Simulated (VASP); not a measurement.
# Vibrations of BiTeI: a test of the settings, part 2 of 3

Aim: test the modes of BiTeI against the numerical settings. The starting structure is a computed structure from the Materials Project.

VASP 6.6.1.

## 2. Reference modes (continued)

Level of this step: LDA; plane waves and PAW (Bi_d, I, Te) (VASP).

Parts of OUTCAR (step 2):

```text
ion  position               nearest neighbor table
   1  0.000  0.000  0.921-   3 3.01   3 3.01   3 3.01   2 3.24   2 3.24   2 3.24
   2  0.333  0.667  0.232-   1 3.24   1 3.24   1 3.24
   3  0.667  0.333  0.666-   1 3.01   1 3.01   1 3.01

  LATTYP: Found a hexagonal cell.
 ALAT       =     4.3032234047
 C/A-ratio  =     1.5522343062

 Subroutine GETGRP returns: Found  6 space group operations
 (whereof  6 operations were pure point group operations)

The static configuration has the point symmetry C_3v.

 Found     35 irreducible k-points:

   k-points           NKPTS =     35   k-points in BZ     NKDIM =     35   number of bands    NBANDS=     20

   dimension x,y,z NGX =    30 NGY =   30 NGZ =   48
   dimension x,y,z NGXF=    60 NGYF=   60 NGZF=   96

   ENCUT  =  450.0 eV  33.07 Ry    5.75 a.u.   7.44  7.44 11.55*2*pi/ulx,y,z

   NELECT =      28.0000    total number of electrons

 k-points in reciprocal lattice and weights: Automatic mesh
   0.00000000  0.00000000  0.00000000       0.004
   0.12500000 -0.00000000  0.00000000       0.023
   0.25000000 -0.00000000  0.00000000       0.023
   0.37500000 -0.00000000  0.00000000       0.023
   0.50000000 -0.00000000  0.00000000       0.012
   0.12500000  0.12500000  0.00000000       0.023
   0.25000000  0.12500000  0.00000000       0.047
   0.37500000  0.12500000  0.00000000       0.047
   0.25000000  0.25000000  0.00000000       0.023
[...]
0.25000000  0.25000000  0.50000000       0.023
   0.37500000  0.25000000  0.50000000       0.023

 average (electrostatic) potential at core
       1-106.0562       2 -91.2314       3 -89.7826

  Total        0.0029064      0.0029064      0.0027791     -0.0000000      0.0000000     -0.0000000
  in kB        0.0434711      0.0434711      0.0415671     -0.0000000      0.0000000     -0.0000000
  external PRESSURE =       0.0428364 kB  Pullay stress =       0.0000000 kB

  energy-cutoff  :      450.00
  volume of cell :      107.12
      direct lattice vectors                 reciprocal lattice vectors
     4.303223405  0.000000000  0.000000000     0.232383938  0.134166929  0.000000000
    -2.151611702  3.726700787  0.000000000     0.000000000  0.268333858  0.000000000
     0.000000000  0.000000000  6.679610996     0.000000000  0.000000000  0.149709317

 POSITION                                       TOTAL-FORCE (eV/Angst)
 -----------------------------------------------------------------------------------
      0.00000      0.00000      6.15214        -0.000000      0.000000     -0.000745
     -0.00000      2.48447      1.55051        -0.000000      0.000000      0.000453
      2.15161      1.24223      4.44957         0.000000     -0.000000      0.000292
 -----------------------------------------------------------------------------------
    total drift:                               -0.000000     -0.000000     -0.000287

 MACROSCOPIC STATIC DIELECTRIC TENSOR (including local field effects in DFT)
 ------------------------------------------------------
          15.767024    -0.000000    -0.000000
          -0.000000    15.767024     0.000000
          -0.000000     0.000000    11.688606
 ------------------------------------------------------

 PIEZOELECTRIC TENSOR (including local field effects)  for field in x, y, z        (C/m^2)
          XX          YY          ZZ          XY          YZ          ZX
  --------------------------------------------------------------------------------
  x     0.00000    -0.00000    -0.00000    -0.05919     0.00000    -0.10512
  y    -0.05919     0.05919     0.00000    -0.00000    -0.10512     0.00000
  z    -0.00650    -0.00650    -0.13075     0.00000     0.00000     0.00000

 BORN EFFECTIVE CHARGES (including local field effects) (in |e|, cummulative output)
 ---------------------------------------------------------------------------------
 ion    1
    1     5.53769    -0.00000     0.00000
    2    -0.00000     5.53769    -0.00000
    3     0.00000    -0.00000     1.94473
 ion    2
    1    -2.87110     0.00000     0.00000
    2     0.00000    -2.87110     0.00000
    3    -0.00000     0.00000    -2.08192
 ion    3
    1    -2.66659     0.00000    -0.00000
    2     0.00000    -2.66659     0.00000
    3     0.00000     0.00000     0.13719

 Eigenvectors and eigenvalues of the dynamical matrix
 ----------------------------------------------------

   1 f  =    4.564215 THz    28.677810 2PiTHz  152.245833 cm-1    18.876069 meV
             X         Y         Z           dx          dy          dz
      0.000000  0.000000  6.152137    -0.000000   -0.000000   -0.674311
     -0.000000  2.484467  1.550511    -0.000000   -0.000000    0.138541
      2.151612  1.242234  4.449568     0.000000    0.000000    0.725335

   2 f  =    3.300238 THz    20.736008 2PiTHz  110.084095 cm-1    13.648682 meV
             X         Y         Z           dx          dy          dz
      0.000000  0.000000  6.152137    -0.415767    0.235546    0.000000
     -0.000000  2.484467  1.550511    -0.205542    0.116446    0.000000
      2.151612  1.242234  4.449568     0.736149   -0.417053   -0.000000

   3 f  =    3.300238 THz    20.736008 2PiTHz  110.084095 cm-1    13.648682 meV
             X         Y         Z           dx          dy          dz
      0.000000  0.000000  6.152137     0.235546    0.415767    0.000000
     -0.000000  2.484467  1.550511     0.116446    0.205542   -0.000000
      2.151612  1.242234  4.449568    -0.417053   -0.736149    0.000000

   4 f  =    2.923929 THz    18.371589 2PiTHz   97.531779 cm-1    12.092394 meV
             X         Y         Z           dx          dy          dz
      0.000000  0.000000  6.152137     0.000000    0.000000   -0.306497
     -0.000000  2.484467  1.550511     0.000000    0.000000    0.841133
      2.151612  1.242234  4.449568    -0.000000   -0.000000   -0.445595

   5 f  =    1.985569 THz    12.475701 2PiTHz   66.231466 cm-1     8.211652 meV
             X         Y         Z           dx          dy          dz
      0.000000  0.000000  6.152137    -0.494159    0.279961   -0.000000
     -0.000000  2.484467  1.550511     0.711592   -0.403145   -0.000000
      2.151612  1.242234  4.449568    -0.080409    0.045555   -0.000000

   6 f  =    1.985569 THz    12.475701 2PiTHz   66.231466 cm-1     8.211652 meV
             X         Y         Z           dx          dy          dz
      0.000000  0.000000  6.152137    -0.279961   -0.494159   -0.000000
     -0.000000  2.484467  1.550511     0.403145    0.711592   -0.000000
      2.151612  1.242234  4.449568    -0.045555   -0.080409   -0.000000

   7 f/i=    0.002015 THz     0.012660 2PiTHz    0.067210 cm-1     0.008333 meV
             X         Y         Z           dx          dy          dz
      0.000000  0.000000  6.152137    -0.000000    0.000000   -0.671837
     -0.000000  2.484467  1.550511    -0.000000    0.000000   -0.522783
      2.151612  1.242234  4.449568    -0.000000    0.000000   -0.524722

   8 f/i=    0.004200 THz     0.026389 2PiTHz    0.140098 cm-1     0.017370 meV
             X         Y         Z           dx          dy          dz
      0.000000  0.000000  6.152137     0.047569   -0.668448   -0.000000
     -0.000000  2.484467  1.550511     0.037245   -0.523371   -0.000000
      2.151612  1.242234  4.449568     0.037266   -0.523662   -0.000000

   9 f/i=    0.004200 THz     0.026389 2PiTHz    0.140098 cm-1     0.017370 meV
             X         Y         Z           dx          dy          dz
      0.000000  0.000000  6.152137     0.668448    0.047569   -0.000000
     -0.000000  2.484467  1.550511     0.523371    0.037245   -0.000000
      2.151612  1.242234  4.449568     0.523662    0.037266   -0.000000

 MACROSCOPIC STATIC DIELECTRIC TENSOR IONIC CONTRIBUTION
 ------------------------------------------------------
          21.034239    -0.000000     0.000000
          -0.000000    21.034239    -0.000000
           0.000000    -0.000000     2.201730
 ------------------------------------------------------

 ELASTIC MODULI CONTR FROM IONIC RELAXATION (kBar)
 Direction    XX          YY          ZZ          XY          YZ          ZX
 --------------------------------------------------------------------------------
 XX        -220.6555    -60.0283   -224.6283      0.0000    152.7214     -0.0000
 YY         -60.0283   -220.6555   -224.6283      0.0000   -152.7214      0.0000
 ZZ        -224.6283   -224.6283   -362.9255      0.0000     -0.0000      0.0000
 XY           0.0000      0.0000      0.0000    -80.3136      0.0000    153.0571
 YZ         152.7214   -152.7214     -0.0000      0.0000   -293.9674      0.0000
 ZX          -0.0000      0.0000      0.0000    153.0571      0.0000   -295.4211
 --------------------------------------------------------------------------------

 PIEZOELECTRIC TENSOR IONIC CONTR  for field in x, y, z        (C/m^2)
          XX          YY          ZZ          XY          YZ          ZX
  --------------------------------------------------------------------------------
  x     0.00000    -0.00000     0.00000    -0.09692     0.00000    -0.07817
  y    -0.09692     0.09692    -0.00000    -0.00000    -0.07232     0.00000
  z     0.30608     0.30608     0.55582    -0.00000     0.00000    -0.00000
```

Energies printed during the response cycles are not total energies of the cell.

Reference: the zone-centre modes are A1 (2) 152.2, E (2) 110.1, A1 (1) 97.5, E (1) 66.2 cm⁻¹.

## 3. Modes with a 5×5×3 mesh

Against step 2 the input has a 5×5×3 mesh.

The input, INCAR:

```
SYSTEM = BiTeI
PREC = Accurate
ENCUT = 450
EDIFF = 1E-08
NELM = 100
ISMEAR = 0
SIGMA = 0.03
LREAL = .FALSE.
ALGO = Normal
GGA = CA
NBANDS = 20
LORBIT = 11
LWAVE = .FALSE.
LCHARG = .FALSE.
KPAR = 2
IBRION = 8
LEPSILON = .TRUE.
ISIF = 2
```

The input, POSCAR:

```
BiTeI
1.0
    4.3032234047      0.0000000000      0.0000000000
   -2.1516117024      3.7267007866      0.0000000000
    0.0000000000      0.0000000000      6.6796109962
Bi I Te
1 1 1
Direct
    0.0000000000      0.0000000000      0.9210321768
    0.3333333333      0.6666666667      0.2321259669
    0.6666666667      0.3333333333      0.6661418463
```

The input, KPOINTS:

```
Automatic mesh
0
Gamma
5 5 3
0 0 0
```

Potentials, in the order of the species: Bi_d, I and Te (LDA family, release 64).

The run is started by

```sh
$ mpirun -np 2 vasp_std
```

The log of the run:

```text
[... set-up lines as in an earlier step ...]
 entering main loop
       N       E                     dE             d eps       ncg     rms          rms(c)
DAV:   1     0.208976771636E+03    0.20898E+03   -0.11223E+04   480   0.123E+03
DAV:   2     0.745186061980E+01   -0.20152E+03   -0.19406E+03   540   0.296E+02
DAV:   3    -0.109620045406E+02   -0.18414E+02   -0.18220E+02   588   0.999E+01
DAV:   4    -0.115458755085E+02   -0.58387E+00   -0.58339E+00   612   0.199E+01
[...]
DAV:  12    -0.113760635739E+02   -0.20946E-06   -0.72362E-07   588   0.500E-03    0.274E-03
DAV:  13    -0.113760635856E+02   -0.11685E-07   -0.75489E-08   580   0.222E-03    0.929E-04
DAV:  14    -0.113760635861E+02   -0.44383E-09   -0.23056E-08   460   0.966E-04
   1 F= -.11376064E+02 E0= -.11376064E+02  d E =-.889958E-24
 Linear response reoptimize wavefunctions to high precision
DAV:   1    -0.113760635865E+02   -0.43246E-09   -0.30194E-09   408   0.374E-04
DAV:   2    -0.113760635865E+02   -0.50477E-10   -0.40680E-10   336   0.174E-04
 Linear response G [H, r] |phi>, progress :
  Direction:   1
[...]
RMM:  11    -0.472189431410E-01    0.80843E-08   -0.45450E-08  3199   0.395E-05    0.161E-06
 first order change of Fermi-energy  -0.39694E-04
 force on displaced ion       3 direction 1 :  -4.123  -0.001  -0.001
 Born effective charge ion    3 direction 1 :  -2.515   0.000  -0.000
 Linear response progress:
  Degree of freedom:   6/  6
       N       E                     dE             d eps       ncg     rms          rms(c)
RMM:   1    -0.608719134157E-01   -0.60872E-01    0.38478E-02  1073   0.989E-01
RMM:   2    -0.593154820494E-01    0.15564E-02   -0.20458E-03   852   0.219E-01    0.614E-02
RMM:   3    -0.591729840548E-01    0.14250E-03   -0.25375E-04   950   0.915E-02    0.609E-02
RMM:   4    -0.591283011133E-01    0.44683E-04   -0.28877E-05   936   0.311E-02    0.381E-02
[...]
RMM:  11    -0.590857859563E-01   -0.44686E-07   -0.21947E-07   949   0.937E-05    0.114E-05
RMM:  12    -0.590857829421E-01    0.30143E-08   -0.11879E-07  1029   0.426E-05    0.792E-06
RMM:  13    -0.590857924290E-01   -0.94869E-08    0.12598E-08   949   0.287E-05    0.493E-06
 first order change of Fermi-energy  -0.13122E+01
 force on displaced ion       3 direction 3 :   0.000   0.000  -6.587
 Born effective charge ion    3 direction 3 :   0.000  -0.000   0.069
 Born effective charges drift removed
 Linear response finished
```

The job ended after 3.9 min (2 MPI ranks of Intel Xeon Platinum 8488C (Sapphire Rapids), shared host; peak memory 0.75 GiB; 7.8 min of CPU time).

Parts of OUTCAR (step 3):

```text
  Total        0.0123579      0.0123579     -0.0465743     -0.0000000      0.0000000     -0.0000000
  in kB        0.1848354      0.1848354     -0.6966057     -0.0000000      0.0000000     -0.0000000
  external PRESSURE =      -0.1089783 kB  Pullay stress =       0.0000000 kB

 POSITION                                       TOTAL-FORCE (eV/Angst)
 -----------------------------------------------------------------------------------
      0.00000      0.00000      6.15214        -0.000000      0.000000     -0.043804
     -0.00000      2.48447      1.55051        -0.000000     -0.000000      0.031601
      2.15161      1.24223      4.44957         0.000000      0.000000      0.012203
 -----------------------------------------------------------------------------------
    total drift:                               -0.000000     -0.000000     -0.000204

 MACROSCOPIC STATIC DIELECTRIC TENSOR (including local field effects in DFT)
 ------------------------------------------------------
          14.835889    -0.000000    -0.000000
          -0.000000    14.835889     0.000000
          -0.000000     0.000000    11.626587
 ------------------------------------------------------

 MACROSCOPIC STATIC DIELECTRIC TENSOR IONIC CONTRIBUTION
 ------------------------------------------------------
          20.634720    -0.000000    -0.000000
          -0.000000    20.634720     0.000000
          -0.000000     0.000000     2.136515
 ------------------------------------------------------

[... 1 part as in an earlier step ...]

[... 1 further part left out ...]
```

With a 5×5×3 mesh the modes are A1 (2) 151.3, E (2) 110.5, A1 (1) 98.7, E (1) 66.3 cm⁻¹; the largest shift is +1.2 cm⁻¹, in A1 (1), from the reference.

## 4. Modes with a cutoff of 240 eV

Against step 2 the input has ENCUT = 240.

Changes to INCAR since step 3:

```diff
@@ -2,3 +2,3 @@
 PREC = Accurate
-ENCUT = 450
+ENCUT = 240
 EDIFF = 1E-08
```

POSCAR is that of step 3.

The input, KPOINTS:

```
Automatic mesh
0
Gamma
8 8 4
0 0 0
```

The run is started by

```sh
$ mpirun -np 2 vasp_std
```

The log of the run:

```text
[... set-up lines as in an earlier step ...]
 entering main loop
       N       E                     dE             d eps       ncg     rms          rms(c)
DAV:   1     0.146437531643E+03    0.14644E+03   -0.81111E+03  1496   0.767E+02
DAV:   2    -0.138794736827E+01   -0.14783E+03   -0.14388E+03  1696   0.232E+02
DAV:   3    -0.113336359789E+02   -0.99457E+01   -0.98819E+01  1696   0.672E+01
DAV:   4    -0.115552140813E+02   -0.22158E+00   -0.22151E+00  1868   0.113E+01
[...]
DAV:  11    -0.113695518800E+02   -0.18170E-05   -0.11032E-05  1880   0.178E-02    0.134E-02
DAV:  12    -0.113695521101E+02   -0.23011E-06   -0.70926E-07  1636   0.522E-03    0.252E-03
DAV:  13    -0.113695521060E+02    0.40554E-08   -0.76146E-08  1692   0.223E-03
   1 F= -.11369552E+02 E0= -.11369552E+02  d E =-.149220E-21
 Linear response reoptimize wavefunctions to high precision
DAV:   1    -0.113695521084E+02   -0.24284E-08   -0.32199E-08  1656   0.109E-03
DAV:   2    -0.113695521086E+02   -0.20873E-09   -0.22361E-09   992   0.261E-04
[...]
RMM:  12    -0.468317995271E-01   -0.17615E-08    0.56840E-09 10861   0.303E-05    0.336E-06
 first order change of Fermi-energy  -0.18114E-03
 force on displaced ion       3 direction 1 :  -4.090  -0.000   0.000
 Born effective charge ion    3 direction 1 :  -2.655  -0.001  -0.000
 Linear response progress:
  Degree of freedom:   6/  6
       N       E                     dE             d eps       ncg     rms          rms(c)
RMM:   1    -0.604172615530E-01   -0.60417E-01    0.39652E-02  3195   0.937E-01
RMM:   2    -0.589361898101E-01    0.14811E-02   -0.18936E-03  2411   0.198E-01    0.583E-02
RMM:   3    -0.587902489647E-01    0.14594E-03   -0.24307E-04  2693   0.857E-02    0.596E-02
RMM:   4    -0.587466551457E-01    0.43594E-04   -0.21938E-05  2734   0.264E-02    0.395E-02
[...]
RMM:  11    -0.587044492261E-01   -0.21829E-07   -0.68826E-08  2759   0.821E-05    0.149E-05
RMM:  12    -0.587044624353E-01   -0.13209E-07   -0.21713E-08  2789   0.453E-05    0.108E-05
RMM:  13    -0.587044670583E-01   -0.46230E-08    0.27829E-08  2926   0.259E-05    0.490E-06
 first order change of Fermi-energy  -0.69856E+00
 force on displaced ion       3 direction 3 :   0.000   0.000  -6.626
 Born effective charge ion    3 direction 3 :   0.000  -0.000   0.130
 Born effective charges drift removed
 Linear response finished
```

The job ended after 3.7 min (2 MPI ranks; peak memory 0.73 GiB).

OUTCAR, selected parts (step 4):

```text
  Total       -0.2769416     -0.2769416     -0.2812853      0.0000000      0.0000000     -0.0000000
  in kB       -4.1421827     -4.1421827     -4.2071509      0.0000000      0.0000000     -0.0000000
  external PRESSURE =      -4.1638388 kB  Pullay stress =       0.0000000 kB

 POSITION                                       TOTAL-FORCE (eV/Angst)
 -----------------------------------------------------------------------------------
      0.00000      0.00000      6.15214        -0.000000      0.000000     -0.000280
     -0.00000      2.48447      1.55051         0.000000     -0.000000      0.002422
      2.15161      1.24223      4.44957         0.000000     -0.000000     -0.002142
 -----------------------------------------------------------------------------------
    total drift:                               -0.000000     -0.000000      0.001070

 MACROSCOPIC STATIC DIELECTRIC TENSOR (including local field effects in DFT)
 ------------------------------------------------------
          15.773674    -0.000000     0.000000
          -0.000000    15.773674     0.000000
          -0.000000     0.000000    11.695118
 ------------------------------------------------------

 MACROSCOPIC STATIC DIELECTRIC TENSOR IONIC CONTRIBUTION
 ------------------------------------------------------
          21.545615    -0.000000     0.000000
          -0.000000    21.545615     0.000000
           0.000000     0.000000     2.227248
 ------------------------------------------------------

[... 1 part as in an earlier step ...]

[... 1 further part left out ...]
```

With a cutoff of 240 eV the modes are A1 (2) 152.2, E (2) 110.0, A1 (1) 97.4, E (1) 65.7 cm⁻¹; the largest shift is -0.5 cm⁻¹, in E (1), from the reference.

## Correction: too coarse a k mesh for the dielectric tensor

The dielectric tensor of the phonon run in step 3 comes from a 5×5×3 mesh. It converges far more slowly with the k mesh than the energy does, because the transitions with the least energy weigh most and often lie in a small part of the zone. VASP doesn't warn of that, so only denser meshes can show it.

The rerun has a denser mesh (without the modes, to save time). Changes to INCAR:

```diff
-IBRION = 8
```

KPOINTS:

```
Automatic mesh
0
Gamma
20 20 12
0 0 0
```

VASP rounds the bands to 24 for these ranks. Before and after:

| run | k mesh | ε∞ xx | ε∞ zz | wall time |
| --- | --- | --- | --- | --- |
| first run | 5×5×3 | 14.836 | 11.627 | 3.9 min |
| the same again | 5×5×3 | 14.836 | 11.627 | 1.7 min |
| test | 8×8×5 | 15.544 | 11.468 | 2.4 min |
| test | 10×10×6 | 15.874 | 11.460 | 4.1 min |
| test | 15×15×9 | 16.049 | 11.394 | 13 min |
| rerun | 20×20×12 | 16.076 | 11.390 | 26 min |

The last two rows agree within 0.028 in ε∞, so these results are converged in this setting to about that. The first run was on 2 MPI ranks of Intel Xeon Platinum 8488C (Sapphire Rapids), shared host. The new runs used another build of VASP 6.6.1, on 16 MPI ranks of AMD EPYC (Zen 3) in a virtual machine, shared host.

The same test was made on these other runs of the study:

| run | quantity | first | rerun | wall time, on various hosts |
| --- | --- | --- | --- | --- |
| LDA phonon run, 8×8×4 mesh, ENCUT 450 eV, rerun on 16×16×8 | ε∞ xx | 15.767 | 16.062 | 23 min (2 ranks) → 8.3 min (16 ranks) |
|  | ε∞ zz | 11.689 | 11.394 |  |
| LDA phonon run, 8×8×4 mesh, ENCUT 240 eV (step 4), rerun on 16×16×8 | ε∞ xx | 15.774 | 16.068 | 3.7 min (2 ranks) → 6.3 min (8 ranks) |
|  | ε∞ zz | 11.695 | 11.400 |  |

ε∞ xx goes from 14.836 to 16.076 (+8.4 %) and ε∞ zz goes from 11.627 to 11.390 (-2.0 %). The new values replace the first ones. Whatever else rests on the first run is still printed as it gave it, and may be off too.

[end of part 2 of 3]

[Lines on the potential files, build, host, timing and source positions are cut from VASP's logs without a mark.]

[Logs are printed without paths, hosts, clocks, repeated set-up lines and the standing remarks that a program may print on its own settings, such as how far it seeks lower states.]

[Hosts, paths, dates, database ids (printed as entryN), source tags and the programs' standing remarks are cut or masked in the printed files.]
